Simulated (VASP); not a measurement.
Crystal: Fe.

```xyz
1
Lattice="-1.3950 1.3950 1.3950 1.3950 -1.3950 1.3950 1.3950 1.3950 -1.3950" Properties=species:S:1:pos:R:3 pbc="T T T"
Fe    0.0000    0.0000    0.0000
```

```yaml
Program: VASP 6.6.1
Task: relaxation of cell and atoms
Functional: PBE
Potentials_or_basis: VASP PAW PBE potentials, recommended
Cutoff: 230 eV
k_mesh: 20 × 20 × 20
Occupations: methfessel-paxton, width 0.1 eV
Spin: collinear spin, ferromagnetic start
Starting_moments: "[2.5] μB"
```

At the start: pressure -24.4 GPa; volume 10.86 Å³/atom.

Problem. Where does the relaxation end?

Solution. After 4 steps the energy has fallen by 43.4 meV/atom and the volume is 10.30 Å³/atom (-5.1 %); space group Im-3m (No. 229).

Step by step:
| step | energy change (eV) | largest force (eV/Å) | pressure (GPa) | volume (Å³) |
| --- | --- | --- | --- | --- |
| 1 | 0.0000 | 0.0000 | -24.43 | 10.86 |
| 2 | 0.5202 | 0.0000 | 107.60 | 8.46 |
| 3 | -0.0432 | 0.0000 | -1.45 | 10.33 |
| 4 | -0.0434 | 0.0000 | 0.04 | 10.30 |

Final structure:
```
Fe
1.0
    -1.37076    1.37076    1.37076
     1.37076   -1.37076    1.37076
     1.37076    1.37076   -1.37076
Fe
1
Direct
  0.00000 0.00000 0.00000
```

Cost: the PBE cell relaxation behind this needed 51 s on one MPI rank of AMD EPYC 7R13 (Zen 3). Launch command: `mpirun -np 1 vasp_std > vasp.out`. The host was shared with other jobs.

Refining the calculation:

There is a fault in the input of the VASP run above. ENCUT = 230 eV lies below the default cutoff (ENMAX) of the Fe potential. An incomplete basis shows most in the stress, where it acts as a false pressure (Pulay stress), and so also in a relaxed cell. The usual choice for stresses is about 1.3 times the largest ENMAX.

The run was repeated with this line in the INCAR, and nothing else changed:

```
ENCUT = 360
```

|  | first run | second run |
| --- | --- | --- |
| relaxed volume per atom (Å³) | 10.30 | 11.33 |
| relaxed length of the first cell vector (Å) | 2.374 | 2.451 |
| size of the cell's net moment (μB) | 2.05 | 2.20 |

With the change the relaxed volume per atom grows by 1.03 Å³ (10.0 %) and the net moment rises by 0.15 μB. As far as this setting goes, the second run's values are the better ones. The other settings and the input cell are as before, and weren't tested.

Both runs used VASP 6.6.1, the later one in a build with local bug fixes that don't change this comparison. The second took 57 s on one core of an Intel Xeon Platinum 8259CL, on a shared host.
